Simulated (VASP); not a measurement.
# Si3As (P4/mmm) in VASP: a series of runs, part 2 of 2

VASP 6.6.1. Earlier steps stand in the parts before.

### 3 Single point, PBE

This run uses another cell than the first one, of 15.91 Å³/atom.

Input file INCAR:

```
  ALGO = Normal
  EDIFF = 1E-7
  ENCUT = 520
  GGA = PE
  ISIF = 2
  ISMEAR = 0
  LASPH = True
  LCHARG = True
  LELF = True
  LREAL = False
  LVHAR = True
  LWAVE = False
  NBANDS = 16
  NELM = 60
  PREC = Accurate
  SIGMA = 0.1
```

Input file KPOINTS:

```
k-points
0
Gamma
  14 14 8
```

Input file POSCAR:

```
Si3As
1.0
    3.3218254802      0.0000000000      0.0000000000
    0.0000000000      3.3218254802      0.0000000000
    0.0000000000      0.0000000000      5.7662796786
Si As
3 1
Direct
    0.5000000000      0.5000000000      0.2751639701
    0.5000000000      0.5000000000      0.7248360299
    0.0000000000      0.0000000000      0.5000000000
    0.0000000000      0.0000000000      0.0000000000
```

Potentials or basis: VASP PAW PBE potentials, release 64 (Si, As).

Started as:

```sh
$ cat potpaw_PBE.64/Si/POTCAR potpaw_PBE.64/As/POTCAR > POTCAR
$ mpirun -np 1 vasp_std > vasp.out
```

OUTCAR:

```text
EDIFF = 1E-7
   ENCUT = 520
   GGA = PE
   ISIF = 2
   ISMEAR = 0
   LASPH = True
   LREAL = False
   NELM = 60
   PREC = Accurate

 ion  position               nearest neighbor table
   1  0.500  0.500  0.275-   2 2.59   3 2.68   3 2.68   3 2.68   3 2.68   4 2.83   4 2.83   4 2.83
                             4 2.83
   2  0.500  0.500  0.725-   1 2.59   3 2.68   3 2.68   3 2.68   3 2.68   4 2.83   4 2.83   4 2.83
                             4 2.83
   3  0.000  0.000  0.500-   1 2.68   2 2.68   1 2.68   2 2.68   1 2.68   2 2.68   1 2.68   2 2.68
                             4 2.88   4 2.88
   4  0.000  0.000  0.000-   1 2.83   2 2.83   1 2.83   2 2.83   1 2.83   2 2.83   1 2.83   2 2.83
                             3 2.88   3 2.88

  LATTYP: Found a simple tetragonal cell.
 ALAT       =     3.3218254802
 C/A-ratio  =     1.7358767681

  Lattice vectors:

 A1 = (   3.3218254802,   0.0000000000,   0.0000000000)
 A2 = (   0.0000000000,   3.3218254802,   0.0000000000)
 A3 = (   0.0000000000,   0.0000000000,   5.7662796786)

Analysis of symmetry for initial positions (statically):
=====================================================================
 Subroutine PRICEL returns:
 Original cell was already a primitive cell.

 Routine SETGRP: Setting up the symmetry group for a
 simple tetragonal supercell.

 Subroutine GETGRP returns: Found 16 space group operations
 (whereof 16 operations were pure point group operations)
 out of a pool of 16 trial point group operations.

The static configuration has the point symmetry D_4h.

Analysis of symmetry for dynamics (positions and initial velocities):
=====================================================================
 Subroutine PRICEL returns:
 Original cell was already a primitive cell.

 Routine SETGRP: Setting up the symmetry group for a
 simple tetragonal supercell.

 Subroutine GETGRP returns: Found 16 space group operations
 (whereof 16 operations were pure point group operations)
 out of a pool of 16 trial point group operations.

The dynamic configuration has the point symmetry D_4h.

 Subroutine INISYM returns: Found 16 space group operations
 (whereof 16 operations are pure point group operations),
 and found     1 'primitive' translations

----------------------------------------------------------------------------------------

                                     Primitive cell

  volume of cell :      63.6282

  direct lattice vectors                    reciprocal lattice vectors
     3.321825480  0.000000000  0.000000000     0.301039295  0.000000000  0.000000000
     0.000000000  3.321825480  0.000000000     0.000000000  0.301039295  0.000000000
     0.000000000  0.000000000  5.766279679     0.000000000  0.000000000  0.173422043

  length of vectors
     3.321825480  3.321825480  5.766279679     0.301039295  0.301039295  0.173422043

  position of ions in fractional coordinates (direct lattice)
     0.500000000  0.500000000  0.275163970
     0.500000000  0.500000000  0.724836030
     0.000000000  0.000000000  0.500000000
     0.000000000  0.000000000  0.000000000

  ion indices of the primitive-cell ions
   primitive index   ion index
                 1           1
                 2           2
[... 30 lines left out ...]
            Coordinates               Weight
  0.000000  0.000000  0.000000      1.000000
  0.071429  0.000000  0.000000      4.000000
  0.142857  0.000000  0.000000      4.000000
  0.214286  0.000000  0.000000      4.000000
  0.285714  0.000000  0.000000      4.000000
  0.357143  0.000000  0.000000      4.000000
[... 16 lines left out ...]
  0.285714  0.214286  0.000000      8.000000
  0.357143  0.214286  0.000000      8.000000
 [... further k-points ...]
   k-points           NKPTS =    180   k-points in BZ     NKDIM =    180   number of bands    NBANDS=     16
   number of dos      NEDOS =    301   number of ions     NIONS =      4
   total plane-waves  NPLWV =  37632
   dimension x,y,z NGX =    28 NGY =   28 NGZ =   48
   dimension x,y,z NGXF=    56 NGYF=   56 NGZF=   96
   ions per type =               3   1
   NGX,Y,Z   is equivalent  to a cutoff of  14.01, 14.01, 13.84 a.u.
   NGXF,Y,Z  is equivalent  to a cutoff of  28.03, 28.03, 27.68 a.u.
 SYSTEM =  unknown system
   PREC   = accura    normal or accurate (medium, high low for compatibility)
   ISTART =      0    job   : 0-new  1-cont  2-samecut
   ICHARG =      2    charge: 1-file 2-atom 10-const
   ISPIN  =      1    spin polarized calculation?
   LNONCOLLINEAR =      F non collinear calculations
   LSORBIT =      F    spin-orbit coupling
   LASPH  =      T    aspherical Exc in radial PAW
   ENCUT  =  520.0 eV  38.22 Ry    6.18 a.u.   6.18  6.18 10.72*2*pi/ulx,y,z
   NELM   =     60;   NELMIN=  2; NELMDL= -5     # of ELM steps
   EDIFF  = 0.1E-06   stopping-criterion for ELM
   LREAL  =      F    real-space projection
   EDIFFG = 0.1E-05   stopping-criterion for IOM
   NSW    =      0    number of steps for IOM
   IBRION =     -1    ionic relax: 0-MD 1-quasi-New 2-CG
   NFREE  =      0    steps in history (QN), initial steepest desc. (CG)
   ISIF   =      2    stress and relaxation
   ISYM   =      2    0-nonsym 1-usesym 2-fastsym
   POTIM  = 0.5000    time-step for ionic-motion
   TEBEG  =    0.0;   TEEND  =   0.0 temperature during run
   PSTRESS=    0.0 pullay stress
   NELECT =      17.0000    total number of electrons
   NUPDOWN=      -1.0000    fix difference up-down
   EMIN   =  10.00;   EMAX   =-10.00  energy-range for DOS
   EFERMI =   0.00;   METHOD = LEGACY
   ISMEAR =     0;   SIGMA  =   0.10  broadening in eV -4-tet -1-fermi 0-gaus
   EFERMI_NEDOS =   21; number of points for ismear=-14 and -15
   IALGO  =     38    algorithm
   IMIX   =      4    mixing-type and parameters
     AMIX     =   0.40;   BMIX     =  1.00
     AMIX_MAG =   1.60;   BMIX_MAG =  1.00
  volume/ion in A,a.u.               =      15.91       107.35
  Fermi-wavevector in a.u.,A,eV,Ry     =   1.054406  1.992539 15.126588  1.111773
  Thomas-Fermi vector in A             =   2.189565
   LORBIT       =      0    0 simple, 1 ext, 2 COOP (PROOUT), +10 PAW based schemes
   GGA     = PE    functional components
   LHFCALC =     F    Hartree Fock is set to
   AEXX    =    0.0000 exact exchange contribution
   IVDW    =     0    specifies the selected vdW correction
   LEPSILON=     F    determine dielectric tensor
   LRPA    =     F    only Hartree local field effects (RPA)
 non-spin polarized calculation
 Gauss-broadening in eV      SIGMA  =   0.10
  energy-cutoff  :      520.00
  volume of cell :       63.63
 maximum number of plane-waves:      1736
 NGX is ok and might be reduce to    28
   NGX = 13   NGY = 13   NGZ = 21

 number of electron      17.0000001 magnetization

 Free energy of the ion-electron system (eV)
  ---------------------------------------------------
  ext. energy  EPLUGINS =         0.00000000
  ---------------------------------------------------
  free energy    TOTEN  =       -18.86523070 eV

  energy without entropy =      -18.85804404  energy(sigma->0) =      -18.86163737

 E-fermi :   8.8276     XC(G=0): -10.9935

 val. band max:        8.8263544301   @ k =   0.2857   0.1429   0.0000
 cond. band min:       8.8354185430   @ k =   0.4286   0.2143   0.0000
 fundamental gap:      0.0090641128
 Fermi energy:         8.8275933388

 k-point     1 :       0.0000    0.0000    0.0000
  band No.  band energies     occupation
      1      -5.7771      2.00000
      2      -1.9664      2.00000
      3      -0.6905      2.00000
      4       6.5867      2.00000
      5       6.5867      2.00000
      6       6.7856      2.00000
[... 433 lines left out ...]
      3       1.2821      2.00000
      4       1.5487      2.00000
      5       4.2551      2.00000
      6       4.5223      2.00000
[... 8 lines left out ...]
     15      15.6517      0.00000
     16      15.8077      0.00000

 [... further k-points ...]

------------------------ aborting loop because EDIFF is reached ----------------------------------------

  FORCE on cell =-STRESS in cart. coord.  units (eV):
  Direction    XX          YY          ZZ          XY          YZ          ZX
  --------------------------------------------------------------------------------------
  -------------------------------------------------------------------------------------
  Total        0.0252538      0.0252538      0.0159443      0.0000000     -0.0000000      0.0000000
  in kB        0.6358989      0.6358989      0.4014816      0.0000000     -0.0000000      0.0000000
  external PRESSURE =       0.5577598 kB  Pullay stress =       0.0000000 kB

 VOLUME and BASIS-vectors are now :
 -----------------------------------------------------------------------------
  energy-cutoff  :      520.00
  volume of cell :       63.63
      direct lattice vectors                 reciprocal lattice vectors
     3.321825480  0.000000000  0.000000000     0.301039295  0.000000000  0.000000000
     0.000000000  3.321825480  0.000000000     0.000000000  0.301039295  0.000000000
     0.000000000  0.000000000  5.766279679     0.000000000  0.000000000  0.173422043

 POSITION                                       TOTAL-FORCE (eV/Angst)
 -----------------------------------------------------------------------------------
      1.66091      1.66091      1.58667         0.000000     -0.000000      0.010074
      1.66091      1.66091      4.17961        -0.000000     -0.000000     -0.010074
      0.00000      0.00000      2.88314        -0.000000      0.000000      0.000000
      0.00000      0.00000      0.00000        -0.000000      0.000000      0.000000
 -----------------------------------------------------------------------------------
    total drift:                               -0.000000      0.000000     -0.000000

  FREE ENERGIE OF THE ION-ELECTRON SYSTEM (eV)
  ---------------------------------------------------
  free  energy   TOTEN  =       -18.8652306998 eV

  energy  without entropy=      -18.8580440415  energy(sigma->0) =      -18.86163737
```

It took 4.6 min on 1 thread of Intel Xeon 8259CL, shared host; peak memory 0.3 GiB.

What came out:

- Free energy: -18.8652 eV
- Pressure: 0.1 GPa
- Largest force: 0.010 eV/Å
- Band gap on the k mesh: zero (an odd number of electrons rules out a gap without spin polarisation)

Forces on the atoms (eV/Å):
```
Si   0.000  0.000  0.010
Si   0.000  0.000 -0.010
Si   0.000  0.000  0.000
As   0.000  0.000  0.000
```

### 4 Relaxation of cell and atoms, PBE

This run uses another cell than the first one, of 15.83 Å³/atom.

Input file INCAR:

```
PREC = Accurate
ENCUT = 600
EDIFF = 1E-7
ISMEAR = 0
SIGMA = 0.1
LREAL = False
LASPH = True
NELM = 100
ALGO = Normal
ISIF = 3
LWAVE = False
LCHARG = False
GGA = PE
IBRION = 2
NSW = 100
EDIFFG = -0.01
```

Input file KPOINTS:

```
Automatic mesh
0
Gamma
  14 14 8
```

Input file POSCAR:

```
Si3As
1.0
    3.2481978107      0.0000000000      0.0000000000
    0.0000000000      3.2481978107      0.0000000000
    0.0000000000      0.0000000000      6.0022460941
Si As
3 1
Direct
    0.5000000000      0.5000000000      0.2798349562
    0.5000000000      0.5000000000      0.7201650438
    0.0000000000      0.0000000000      0.5000000000
    0.0000000000      0.0000000000      0.0000000000
```

Potentials or basis: VASP PAW PBE potentials, release 64 (Si, As).

Started as:

```sh
$ cat potpaw_PBE.64/Si/POTCAR potpaw_PBE.64/As/POTCAR > POTCAR
$ mpirun -np 1 vasp_std > vasp.out
```

OUTCAR:

```text
PREC = Accurate
   ENCUT = 600
   EDIFF = 1E-7
   ISMEAR = 0
   LREAL = False
   LASPH = True
   NELM = 100
   ISIF = 3
   GGA = PE
   IBRION = 2
   NSW = 100
   EDIFFG = -0.01

 ion  position               nearest neighbor table
   1  0.500  0.500  0.280-   2 2.64   3 2.65   3 2.65   3 2.65   3 2.65   4 2.85   4 2.85   4 2.85
                             4 2.85
   2  0.500  0.500  0.720-   1 2.64   3 2.65   3 2.65   3 2.65   3 2.65   4 2.85   4 2.85   4 2.85
                             4 2.85
   3  0.000  0.000  0.500-   1 2.65   2 2.65   1 2.65   2 2.65   1 2.65   2 2.65   1 2.65   2 2.65
                             4 3.00   4 3.00
   4  0.000  0.000  0.000-   1 2.85   2 2.85   1 2.85   2 2.85   1 2.85   2 2.85   1 2.85   2 2.85
                             3 3.00   3 3.00

  LATTYP: Found a simple tetragonal cell.
 ALAT       =     3.2481978107
 C/A-ratio  =     1.8478696323

[... 401 lines left out ...]
      5       6.5650      2.00000
      6       6.7588      2.00000
      7       9.9691      0.00000
      8      10.0836      0.00000
      9      10.0836      0.00000
     10      10.2558      0.00000
     11      10.7309      0.00000
     12      11.1801      0.00000
[... 331 lines left out ...]
 k-point    24 :       0.3571    0.2143    0.0000
  band No.  band energies     occupation
      1      -3.6990      2.00000
      2      -0.6551      2.00000
      3       1.2701      2.00000
      4       1.5411      2.00000
      5       4.2400      2.00000
      6       4.5031      2.00000
      7       5.0788      2.00000
      8       7.6431      2.00000
      9       8.5218      1.99994
     10       8.9627      0.02757
     11      11.6234      0.00000
     12      11.8611      0.00000

 [... further k-points ...]

------------------------ aborting loop because EDIFF is reached ----------------------------------------

  FORCE on cell =-STRESS in cart. coord.  units (eV):
  Direction    XX          YY          ZZ          XY          YZ          ZX
  --------------------------------------------------------------------------------------
  -------------------------------------------------------------------------------------
  Total       -0.0206924     -0.0206924     -0.0062155      0.0000000     -0.0000000     -0.0000000
  in kB       -0.5202747     -0.5202747     -0.1562785      0.0000000     -0.0000000     -0.0000000
  external PRESSURE =      -0.3989427 kB  Pullay stress =       0.0000000 kB
[... 19 lines left out ...]
  FREE ENERGIE OF THE ION-ELECTRON SYSTEM (eV)
  ---------------------------------------------------
  free  energy   TOTEN  =       -18.8653303524 eV

  energy  without entropy=      -18.8580952537  energy(sigma->0) =      -18.86171280

 reached required accuracy - stopping structural energy minimisation
```

CONTCAR:

```text
Si3As
   1.00000000000000
     3.3241627015010913    0.0000000000000000    0.0000000000000000
    -0.0000000000000000    3.3241627015010913    0.0000000000000000
    -0.0000000000000000    0.0000000000000000    5.7666480755540173
  Si              As
     3     1
Direct
     0.5000000000000000    0.5000000000000000    0.2756301989526217
     0.5000000000000000    0.5000000000000000    0.7243698010473782
     0.0000000000000000    1.0000000000000000    0.5000000000000000
     0.0000000000000000    1.0000000000000000    0.0000000000000000

  0.00000000E+00  0.00000000E+00  0.00000000E+00
  0.00000000E+00  0.00000000E+00  0.00000000E+00
  0.00000000E+00  0.00000000E+00  0.00000000E+00
  0.00000000E+00  0.00000000E+00  0.00000000E+00
```

Wall time 33 min (1 thread of Intel Xeon 8259CL, shared host); peak memory 0.34 GiB.

Results:

- Free energy: -18.8653 eV
- Relaxed volume: 15.93 Å³/atom
- Relaxed cell: a = 3.324 Å, b = 3.324 Å, c = 5.767 Å, α = 90.00°, β = 90.00°, γ = 90.00°
- Space group after relaxing (to 0.1 Å): P4/mmm (No. 123)
- Energy gained by relaxing: 7.1 meV/atom
- Ionic steps: 19
- Pressure after relaxing: 0.0 GPa

The path:
```csv
step,energy change (eV),largest force (eV/Å),pressure (GPa),volume (Å³)
1,0.0000,0.0600,0.31,63.33
2,-0.0049,0.0399,-0.08,63.61
3,-0.0176,0.0095,-1.15,64.44
4,-0.0035,0.0557,-2.60,66.05
5,-0.0194,0.0080,-1.50,64.79
6,-0.0213,0.0116,-1.40,64.73
7,-0.0254,0.0070,-1.09,64.54
8,-0.0186,0.0023,-0.24,64.13
9,-0.0261,0.0016,-0.89,64.43
10,-0.0261,0.0024,-0.92,64.45
11,-0.0271,0.0086,-0.70,64.26
12,-0.0283,0.0214,-0.18,63.83
13,-0.0283,0.0234,-0.09,63.77
14,-0.0284,0.0217,-0.07,63.75
15,-0.0284,0.0176,-0.01,63.71
16,-0.0284,0.0093,0.10,63.64
17,-0.0284,0.0148,0.03,63.69
18,-0.0285,0.0111,0.01,63.70
19,-0.0285,0.0018,-0.04,63.72
```

Final structure:
```cif
data_structure
_symmetry_space_group_name_H-M 'P 1'
_symmetry_Int_Tables_number 1
_cell_length_a 3.3242
_cell_length_b 3.3242
_cell_length_c 5.7666
_cell_angle_alpha 90.000
_cell_angle_beta 90.000
_cell_angle_gamma 90.000
_cell_volume 63.72
loop_
_atom_site_label
_atom_site_type_symbol
_atom_site_fract_x
_atom_site_fract_y
_atom_site_fract_z
_atom_site_occupancy
Si1 Si 0.50000 0.50000 0.27563 1
Si2 Si 0.50000 0.50000 0.72437 1
Si3 Si 0.00000 0.00000 0.50000 1
As1 As 0.00000 0.00000 0.00000 1
```

Caveat: the highest band isn't always empty, so the run may have too few bands.

### 5 Overview

```csv
task,cell,k mesh,cutoff (eV),pressure (GPa),relaxed volume (Å³/atom),largest force (eV/Å)
relaxation of cell and atoms,"relaxed from a = 3.283, b = 3.283, c = 6.341 Å, 4 atoms, atomic positions A",6 × 6 × 4,600,0.0,15.95,0.01
single point,"a = 3.322, b = 3.322, c = 5.766 Å, 4 atoms, atomic positions B",14 × 14 × 8,520,0.1,-,0.01
relaxation of cell and atoms,"relaxed from a = 3.248, b = 3.248, c = 6.002 Å, 4 atoms, atomic positions C",14 × 14 × 8,600,0.0,15.93,-
```

Alike in all rows: level PBE; potentials or basis VASP PAW PBE potentials, release 64 (Si, As); no spin polarisation; smearing gaussian 0.1 eV.

Caveats: the highest band isn't always empty, so the run may have too few bands (at least some runs).

Total energies depend on the potentials used, so only differences within one code and one set of settings carry meaning.

The «fundamental gap» in VASP's log is the distance between the sampled levels on either side of the Fermi energy, which even a metal has on a finite mesh.

Checking the settings:

The output of some of the VASP runs behind these results holds a warning:

```
Your highest band is occupied at some k-points! Unless you are
performing a calculation for an insulator or semiconductor, without
unoccupied bands, you have included TOO FEW BANDS!! Please increase
the parameter NBANDS in file INCAR to ensure that the highest band
is unoccupied at all k-points. It is always recommended to include
a few unoccupied bands to accelerate the convergence of
molecular-dynamics runs (even for insulators or semiconductors),
since the presence of unoccupied bands improves wavefunction
prediction and helps to suppress 'band-crossings'.
```

With so few bands the highest one wasn't always empty. A run without an empty band can't tell whether further states should be occupied, and if they should, its results are off.

The runs in the next table were repeated with the change shown and all else as before. The warning no longer appears. No other runs are compared here.

| run | change | quantity | first run | second run |
| --- | --- | --- | --- | --- |
| Si3As, PBE, 6×6×4 mesh; its input isn't in this part, but step 5 uses its results | NBANDS default → 18 | relaxed volume per atom (Å³) | 15.95 | 15.95 |
| step 4: Si3As, PBE, 14×14×8 mesh | NBANDS default → 18 | relaxed volume per atom (Å³) | 15.93 | 15.93 |

The values in the table hardly move, which could only be known by checking.

All runs used VASP 6.6.1, the later ones in a build with local bug fixes. The second runs took 129 s to 23 min each on one core of an Intel Xeon, on a shared host.
